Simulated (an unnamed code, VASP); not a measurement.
# Cross-check of AlP between VASP and the unnamed code, part 2 of 2

Wanted: the spread between two codes on one cell, functional and k mesh. The cell is taken from a series of runs on this material, whose earlier steps may have relaxed, scaled, displaced or heated it; both programs get it as it stands.

VASP 6.6.1 and the unnamed code.

So far: Starting point; the unnamed code: dielectric response, PBEsol.

**3. VASP: dielectric response, PBEsol**

Level of this step: PBEsol; plane waves and PAW (Al, P) (VASP).

The same cell, functional and mesh now go to VASP, with its own data sets.

Lines of VASP's logs that name or quote its potential files are left out.

INCAR

```
SYSTEM = AlP
PREC = Accurate
ENCUT = 400
EDIFF = 1E-08
NELM = 120
ISMEAR = 0
SIGMA = 0.01
LREAL = .FALSE.
ALGO = Normal
GGA = PS
NBANDS = 10
LORBIT = 11
LWAVE = .FALSE.
LCHARG = .FALSE.
ISIF = 2
LEPSILON = .TRUE.
LASPH = .TRUE.
GGA_COMPAT = .FALSE.
EFERMI = MIDGAP
```

POSCAR

```
AlP
1.0
    0.0000000000      2.7317500000      2.7317500000
    2.7317500000      0.0000000000      2.7317500000
    2.7317500000      2.7317500000      0.0000000000
Al P
1 1
Direct
    0.0000000000      0.0000000000      0.0000000000
    0.2500000000      0.2500000000      0.2500000000
```

KPOINTS

```
Automatic mesh
0
Gamma
7 7 7
0 0 0
```

Potentials, in the order of the species: Al and P (PBE family, release 64).

Launch:

```console
$ mpirun -np 1 vasp_std
```

Numbers of over 12 decimals in the logs are rounded to 6 here.

Output:

```text
[banner, memory and clock lines left out]
running    1 mpi-ranks, on    1 nodes
 distrk:  each k-point on    1 cores,    1 groups
 distr:  one band on    1 cores,    1 groups

 POSCAR found type information on POSCAR AlP
 POSCAR found :  2 types and       2 ions
|                                                                             |
|               ----> ADVICE to this user running VASP <----                  |
|                                                                             |
|     You enforced a specific xc type in the INCAR file but a different       |
|     [... a line on the potential file left out ...]
|     I HOPE YOU KNOW WHAT YOU ARE DOING!                                     |
|                                                                             |

 LDA part: xc-table for (Slater+PW92), standard interpolation
 POSCAR, INCAR and KPOINTS ok, starting setup
 FFT: planning ... GRIDC
 FFT: planning ... GRID_SOFT
 FFT: planning ... GRID
 WAVECAR not read
 entering main loop
       N       E                     dE             d eps       ncg     rms          rms(c)
DAV:   1     0.600213539598E+01    0.60021E+01   -0.26454E+03   416   0.483E+02
DAV:   2    -0.107989533953E+02   -0.16801E+02   -0.15751E+02   528   0.790E+01
DAV:   3    -0.113560130024E+02   -0.55706E+00   -0.55623E+00   514   0.149E+01
DAV:   4    -0.113606759819E+02   -0.46630E-02   -0.46626E-02   478   0.159E+00
DAV:   5    -0.113607530152E+02   -0.77033E-04   -0.77033E-04   486   0.194E-01    0.437E+00
DAV:   6    -0.110490317335E+02    0.31172E+00   -0.60611E-01   450   0.307E+00    0.270E+00
DAV:   7    -0.109949838918E+02    0.54048E-01   -0.21282E-01   488   0.197E+00    0.129E+00
DAV:   8    -0.109924556393E+02    0.25283E-02   -0.14293E-02   450   0.604E-01    0.170E-01
DAV:   9    -0.109923620241E+02    0.93615E-04   -0.77401E-04   434   0.156E-01    0.660E-02
DAV:  10    -0.109924145568E+02   -0.52533E-04   -0.76586E-05   442   0.496E-02    0.989E-03
DAV:  11    -0.109924175338E+02   -0.29770E-05   -0.72777E-06   510   0.149E-02    0.909E-03
DAV:  12    -0.109924178697E+02   -0.33592E-06   -0.10035E-06   446   0.519E-03    0.257E-03
DAV:  13    -0.109924178624E+02    0.73516E-08   -0.31964E-08   476   0.111E-03
   1 F= -.10992418E+02 E0= -.10992418E+02  d E =0.000000E+00
 Linear response reoptimize wavefunctions to high precision
DAV:   1    -0.109924178265E+02    0.35899E-07   -0.10548E-08   440   0.481E-04
DAV:   2    -0.109924178265E+02   -0.42462E-10   -0.18577E-10   228   0.100E-04
 Linear response G [H, r] |phi>, progress :
  Direction:   1
       N       E                     dE             d eps       ncg     rms
RMM:   1    -0.456515989390E+02   -0.45652E+02   -0.41731E+01  1012   0.440E+01
RMM:   2    -0.324872616431E+02    0.13164E+02    0.10178E+00   652   0.122E+01
RMM:   3    -0.329163176917E+02   -0.42906E+00    0.73695E-01   664   0.206E+00
RMM:   4    -0.329943850989E+02   -0.78067E-01    0.60715E-02   685   0.321E-01
RMM:   5    -0.329990779339E+02   -0.46928E-02    0.15961E-02   681   0.574E-02
RMM:   6    -0.330004922101E+02   -0.14143E-02    0.19050E-03   703   0.122E-02
RMM:   7    -0.330006430808E+02   -0.15087E-03    0.40027E-04   704   0.261E-03
RMM:   8    -0.330006743282E+02   -0.31247E-04    0.85540E-05   736   0.644E-04
RMM:   9    -0.330006845207E+02   -0.10193E-04   -0.20693E-05   614   0.163E-04
RMM:  10    -0.330006830722E+02    0.14486E-05   -0.41240E-08   446   0.558E-05
RMM:  11    -0.330006830724E+02   -0.26138E-09    0.94062E-07   343   0.361E-05
RMM:  12    -0.330006830722E+02    0.23621E-09    0.16375E-06   300   0.349E-05
RMM:  13    -0.330006830723E+02   -0.14771E-09    0.46548E-08   243   0.347E-05
 Linear response G [H, r] |phi>, progress :
  Direction:   2
       N       E                     dE             d eps       ncg     rms
RMM:   1    -0.445396960621E+02   -0.44540E+02   -0.63153E+01   999   0.425E+01
RMM:   2    -0.331381744035E+02    0.11402E+02    0.20924E+00   646   0.112E+01
RMM:   3    -0.336020306836E+02   -0.46386E+00    0.76530E-01   659   0.185E+00
RMM:   4    -0.336805848651E+02   -0.78554E-01    0.60948E-02   682   0.294E-01
RMM:   5    -0.336852702654E+02   -0.46854E-02    0.15964E-02   686   0.537E-02
RMM:   6    -0.336866835802E+02   -0.14133E-02    0.19064E-03   711   0.112E-02
RMM:   7    -0.336868329639E+02   -0.14938E-03    0.40828E-04   707   0.244E-03
RMM:   8    -0.336868575722E+02   -0.24608E-04    0.11579E-04   728   0.591E-04
RMM:   9    -0.336868750231E+02   -0.17451E-04   -0.26891E-05   619   0.153E-04
RMM:  10    -0.336868746381E+02    0.38499E-06    0.11154E-07   444   0.525E-05
RMM:  11    -0.336868746383E+02   -0.18400E-09   -0.16025E-07   346   0.354E-05
RMM:  12    -0.336868746380E+02    0.26085E-09   -0.23895E-07   308   0.340E-05
RMM:  13    -0.336868746382E+02   -0.18655E-09    0.50026E-07   249   0.340E-05
RMM:  14    -0.336868746381E+02    0.93884E-10   -0.31237E-08   193   0.340E-05
 Linear response G [H, r] |phi>, progress :
  Direction:   3
       N       E                     dE             d eps       ncg     rms
RMM:   1    -0.238925395002E+02   -0.23893E+02    0.14451E+02   949   0.416E+01
RMM:   2    -0.207418906444E+02    0.31506E+01   -0.35611E+00   646   0.107E+01
RMM:   3    -0.207131724305E+02    0.28718E-01   -0.11246E-01   650   0.194E+00
[...]
RMM:   1    -0.115996530160E+01   -0.11600E+01   -0.50344E+00   907   0.364E+00
RMM:   2    -0.119541156989E+01   -0.35446E-01   -0.16809E-02   655   0.720E-01
RMM:   3    -0.119560772135E+01   -0.19615E-03   -0.27423E-04   655   0.815E-02
RMM:   4    -0.119560992631E+01   -0.22050E-05   -0.47409E-06   689   0.125E-02
RMM:   5    -0.119560997152E+01   -0.45216E-07   -0.11737E-07   677   0.194E-03
RMM:   6    -0.119560997294E+01   -0.14192E-08   -0.67583E-09   675   0.380E-04
 change of polarisation eV/A/(eV/A) component  1 :     2.391     1.326     0.243
 dielectric tensor                  component  1 :    11.613     5.884     1.078
 Linear response to external field (no local field effect), progress :
  Direction:   2
       N       E                     dE             d eps       ncg     rms          rms(c)
RMM:   1    -0.116873168323E+01   -0.11687E+01   -0.50454E+00   915   0.364E+00
RMM:   2    -0.120457191275E+01   -0.35840E-01   -0.17900E-02   652   0.736E-01
RMM:   3    -0.120478571175E+01   -0.21380E-03   -0.29024E-04   656   0.835E-02
RMM:   4    -0.120478799385E+01   -0.22821E-05   -0.50120E-06   688   0.127E-02
RMM:   5    -0.120478804553E+01   -0.51686E-07   -0.11695E-07   678   0.198E-03
RMM:   6    -0.120478804768E+01   -0.21466E-08   -0.53726E-09   672   0.385E-04
 change of polarisation eV/A/(eV/A) component  2 :     1.326     2.410    -0.263
 dielectric tensor                  component  2 :     5.884    11.694    -1.166
 Linear response to external field (no local field effect), progress :
  Direction:   3
       N       E                     dE             d eps       ncg     rms          rms(c)
RMM:   1    -0.475777331254E+00   -0.47578E+00   -0.18355E+00   890   0.269E+00
RMM:   2    -0.484809115687E+00   -0.90318E-02   -0.74842E-03   648   0.519E-01
RMM:   3    -0.484907788648E+00   -0.98673E-04   -0.12574E-04   644   0.618E-02
RMM:   4    -0.484908837147E+00   -0.10485E-05   -0.23206E-06   683   0.937E-03
RMM:   5    -0.484908859010E+00   -0.21862E-07   -0.64894E-08   663   0.154E-03
RMM:   6    -0.484908859658E+00   -0.64791E-09   -0.41310E-09   672   0.300E-04
 change of polarisation eV/A/(eV/A) component  3 :     0.242    -0.263     0.970
 dielectric tensor                  component  3 :     1.076    -1.165     5.304
 Linear response to external field, progress :
  Direction:   1
       N       E                     dE             d eps       ncg     rms          rms(c)
RMM:   1    -0.935036610283E+00   -0.93504E+00   -0.39739E+00  2907   0.332E+00
RMM:   2    -0.961599461918E+00   -0.26563E-01   -0.13944E-02  2071   0.652E-01    0.146E+00
RMM:   3    -0.905746292590E+00    0.55853E-01   -0.43696E-02  2061   0.924E-01    0.767E-01
RMM:   4    -0.928822970659E+00   -0.23077E-01   -0.27625E-02  2095   0.771E-01    0.221E-01
RMM:   5    -0.948689425240E+00   -0.19866E-01   -0.10583E-03  2079   0.206E-01    0.491E-02
RMM:   6    -0.948788282870E+00   -0.98858E-04   -0.24729E-05  2169   0.317E-02    0.307E-02
RMM:   7    -0.949428762044E+00   -0.64048E-03   -0.82757E-06  2128   0.189E-02    0.204E-03
RMM:   8    -0.949479317865E+00   -0.50556E-04   -0.24510E-07  2253   0.267E-03    0.618E-04
RMM:   9    -0.949495136761E+00   -0.15819E-04   -0.16775E-07  2156   0.123E-03    0.643E-04
RMM:  10    -0.949496307611E+00   -0.11708E-05   -0.10614E-08  2274   0.257E-04    0.177E-04
RMM:  11    -0.949496062591E+00    0.24502E-06    0.12326E-08  1954   0.992E-05    0.192E-05
RMM:  12    -0.949496561278E+00   -0.49869E-06   -0.12023E-10  1143   0.261E-05    0.444E-06
 change of polarisation eV/A/(eV/A) component  1 :     1.757     0.603     0.300
 dielectric tensor                  component  1 :     8.797     2.676     1.333
 Linear response to external field, progress :
  Direction:   2
       N       E                     dE             d eps       ncg     rms          rms(c)
RMM:   1    -0.935037564802E+00   -0.93504E+00   -0.39739E+00  2908   0.332E+00
RMM:   2    -0.961599431328E+00   -0.26562E-01   -0.13943E-02  2071   0.652E-01    0.146E+00
RMM:   3    -0.905745854503E+00    0.55854E-01   -0.43696E-02  2061   0.924E-01    0.767E-01
RMM:   4    -0.928822856467E+00   -0.23077E-01   -0.27624E-02  2093   0.771E-01    0.221E-01
RMM:   5    -0.948689395486E+00   -0.19867E-01   -0.10582E-03  2080   0.206E-01    0.491E-02
RMM:   6    -0.948788305628E+00   -0.98910E-04   -0.24727E-05  2167   0.317E-02    0.307E-02
RMM:   7    -0.949428779865E+00   -0.64047E-03   -0.82885E-06  2126   0.189E-02    0.204E-03
RMM:   8    -0.949479343179E+00   -0.50563E-04   -0.25497E-07  2248   0.267E-03    0.618E-04
RMM:   9    -0.949495156225E+00   -0.15813E-04   -0.19164E-07  2159   0.123E-03    0.643E-04
RMM:  10    -0.949496326185E+00   -0.11700E-05   -0.12858E-07  2269   0.257E-04    0.177E-04
RMM:  11    -0.949496083654E+00    0.24253E-06   -0.18767E-07  1955   0.991E-05    0.193E-05
RMM:  12    -0.949496570179E+00   -0.48653E-06   -0.11384E-10  1151   0.261E-05    0.443E-06
 change of polarisation eV/A/(eV/A) component  2 :     0.594     1.757     0.269
 dielectric tensor                  component  2 :     2.635     8.797     1.192
 Linear response to external field, progress :
  Direction:   3
       N       E                     dE             d eps       ncg     rms          rms(c)
RMM:   1    -0.935025040692E+00   -0.93503E+00   -0.39738E+00  2903   0.332E+00
RMM:   2    -0.961599111868E+00   -0.26574E-01   -0.13960E-02  2071   0.652E-01    0.146E+00
RMM:   3    -0.905746073104E+00    0.55853E-01   -0.43695E-02  2061   0.924E-01    0.767E-01
RMM:   4    -0.928823121033E+00   -0.23077E-01   -0.27625E-02  2095   0.771E-01    0.221E-01
RMM:   5    -0.948689472853E+00   -0.19866E-01   -0.10580E-03  2080   0.206E-01    0.491E-02
RMM:   6    -0.948788311225E+00   -0.98838E-04   -0.24751E-05  2168   0.317E-02    0.307E-02
RMM:   7    -0.949428767481E+00   -0.64046E-03   -0.82931E-06  2126   0.189E-02    0.204E-03
RMM:   8    -0.949479339652E+00   -0.50572E-04   -0.25200E-07  2253   0.267E-03    0.618E-04
RMM:   9    -0.949495153126E+00   -0.15813E-04   -0.18932E-07  2155   0.123E-03    0.643E-04
RMM:  10    -0.949496323612E+00   -0.11705E-05   -0.11708E-07  2272   0.257E-04    0.177E-04
RMM:  11    -0.949496080210E+00    0.24340E-06   -0.74616E-08  1959   0.991E-05    0.193E-05
RMM:  12    -0.949496583821E+00   -0.50361E-06   -0.11934E-10  1127   0.261E-05    0.443E-06
 change of polarisation eV/A/(eV/A) component  3 :     0.438     0.466     1.757
 dielectric tensor                  component  3 :     1.942     2.068     8.797
 Born effective charges drift removed
```

Parts of OUTCAR (step 3):

```text
ion  position               nearest neighbor table
   1  0.000  0.000  0.000-   2 2.37   2 2.37   2 2.37   2 2.37
   2  0.250  0.250  0.250-   1 2.37   1 2.37   1 2.37   1 2.37

  LATTYP: Found a face centered cubic cell.
 ALAT       =     5.4635000000

 Subroutine GETGRP returns: Found 24 space group operations
 (whereof 24 operations were pure point group operations)

The static configuration has the point symmetry T_d .

 Found     20 irreducible k-points:

   k-points           NKPTS =     20   k-points in BZ     NKDIM =     20   number of bands    NBANDS=     10

   dimension x,y,z NGX =    28 NGY =   28 NGZ =   28
   dimension x,y,z NGXF=    56 NGYF=   56 NGZF=   56

   ENCUT  =  400.0 eV  29.40 Ry    5.42 a.u.   6.30  6.30  6.30*2*pi/ulx,y,z

   NELECT =       8.0000    total number of electrons

 k-points in reciprocal lattice and weights: Automatic mesh
   0.00000000  0.00000000  0.00000000       0.003
   0.14285714  0.00000000  0.00000000       0.023
   0.28571429  0.00000000  0.00000000       0.023
   0.42857143  0.00000000  0.00000000       0.023
   0.14285714  0.14285714  0.00000000       0.017
   0.28571429  0.14285714  0.00000000       0.070
   0.42857143  0.14285714  0.00000000       0.070
  -0.42857143  0.14285714  0.00000000       0.070
  -0.28571429  0.14285714  0.00000000       0.070
[...]
-0.42857143  0.42857143  0.14285714       0.070
  -0.28571429  0.42857143  0.14285714       0.070

 average (electrostatic) potential at core
       1 -74.7930       2 -82.5318

  Total        0.0974532      0.0974532      0.0974532      0.0000000      0.0000000     -0.0000000
  in kB        3.8296039      3.8296039      3.8296039      0.0000000      0.0000000     -0.0000000
  external PRESSURE =       3.8296039 kB  Pullay stress =       0.0000000 kB

  energy-cutoff  :      400.00
  volume of cell :       40.77
      direct lattice vectors                 reciprocal lattice vectors
     0.000000000  2.731750000  2.731750000    -0.183032854  0.183032854  0.183032854
     2.731750000  0.000000000  2.731750000     0.183032854 -0.183032854  0.183032854
     2.731750000  2.731750000  0.000000000     0.183032854  0.183032854 -0.183032854

 POSITION                                       TOTAL-FORCE (eV/Angst)
 -----------------------------------------------------------------------------------
      0.00000      0.00000      0.00000        -0.000000     -0.000000     -0.000000
      1.36587      1.36587      1.36587         0.000000      0.000000      0.000000
 -----------------------------------------------------------------------------------
    total drift:                                0.000000      0.000000      0.000000

 MACROSCOPIC STATIC DIELECTRIC TENSOR (including local field effects in DFT)
 ------------------------------------------------------
           8.796768     0.000000    -0.000000
           0.000000     8.796768    -0.000000
           0.000000     0.000000     8.796768
 ------------------------------------------------------

 PIEZOELECTRIC TENSOR (including local field effects)  for field in x, y, z        (C/m^2)
          XX          YY          ZZ          XY          YZ          ZX
  --------------------------------------------------------------------------------
  x     0.00000     0.00000     0.00000     0.00000    -0.68906     0.00000
  y     0.00000     0.00000     0.00000     0.00000     0.00000    -0.68906
  z     0.00000     0.00000     0.00000    -0.68906     0.00000     0.00000

 BORN EFFECTIVE CHARGES (including local field effects) (in |e|, cummulative output)
 ---------------------------------------------------------------------------------
 ion    1
    1     2.27037     0.00000    -0.00000
    2     0.00000     2.27037     0.00000
    3     0.00000     0.00000     2.27037
 ion    2
    1    -2.27037    -0.00000     0.00000
    2     0.00000    -2.27037    -0.00000
    3     0.00000    -0.00000    -2.27037
```

**4. Side by side**

Known differences besides the potentials themselves: fixed occupations in the unnamed code, narrow Gaussian smearing in VASP; VASP's response is taken on the typed mesh, the unnamed code refines its own for the field response alone; the cutoff is 598.65 eV in the unnamed code and 400 eV in VASP. Total energies have different zeros and are not compared.

Compared:

| quantity | unnamed code | VASP | difference |
| --- | --- | --- | --- |
| ε∞ xx | 8.29 | 8.80 | -5.72 % |
| ε∞ yy | 8.29 | 8.80 | -5.72 % |
| ε∞ zz | 8.29 | 8.80 | -5.72 % |

**5. Summary of results**

* difference in ε∞ xx (dielectric response, PBEsol): -5.7 %

**Reading.** The difference in ε∞ xx is -5.7 % (dielectric response, PBEsol), beyond the 5 % picked in this series as the mark of a large difference. What causes the difference of the dielectric response, PBEsol pair stays open here. How closely two codes agree says nothing of how well the functional describes the real material.

**Going back: too coarse a k mesh for the dielectric tensor**

The dielectric tensor of VASP's dielectric run in step 3 comes from a 7×7×7 mesh. It converges far more slowly with the k mesh than the energy does, because the transitions with the least energy weigh most and often lie in a small part of the zone. VASP doesn't warn of that, so only denser meshes can show it.

The rerun has a denser mesh. Changes to INCAR:

```diff
+KPAR = 4
```

KPOINTS:

```
Automatic mesh
0
Gamma
14 14 14
0 0 0
```

KPAR shares the k points among the ranks. The runs side by side:

| run | k mesh | ε∞ xx | Born charge xx of the first Al (e) | Born charge xx of the first P (e) |
| --- | --- | --- | --- | --- |
| first run | 7×7×7 | 8.797 | 2.270 | -2.270 |
| the same again | 7×7×7 | 8.797 | 2.270 | -2.270 |
| test | 11×11×11 | 8.344 | 2.232 | -2.232 |
| rerun | 14×14×14 | 8.318 | 2.230 | -2.230 |

The last two rows agree within 0.027 in ε∞ and 0.002 e, so these results are converged in this setting to about that. The first run was on 1 MPI rank of Intel Xeon Platinum 8375C at 2.90GHz (Ice Lake), shared host. The new runs used another build of VASP 6.6.1, on 4 MPI ranks of AMD EPYC (Zen 3) in a virtual machine, shared host.

ε∞ xx goes from 8.797 to 8.318 (-5.4 %). The new values replace the first ones. The other numbers above are still those of the first settings.

Beside the unnamed code, whose run is unchanged and keeps its own mesh (differences are the unnamed code less VASP):

| quantity | unnamed code | VASP, first | VASP, rerun | difference, first | difference, rerun |
| --- | --- | --- | --- | --- | --- |
| ε∞ xx | 8.293 | 8.797 | 8.318 | -0.503 | -0.024 |

The rerun lies closer to the unnamed code, so VASP's set-up was at least part of the first difference there.

[Lines on the potential files, build, host, timing and source positions are cut from VASP's logs without a mark.]

[Logs are printed without paths, hosts, clocks, repeated set-up lines and the standing remarks that a program may print on its own settings, such as how far it seeks lower states.]

[Hosts, paths, dates, database ids (printed as entryN), source tags and the programs' standing remarks are cut or masked in the printed files.]

[VASP runs that did not converge can be left out without a line of their own.]
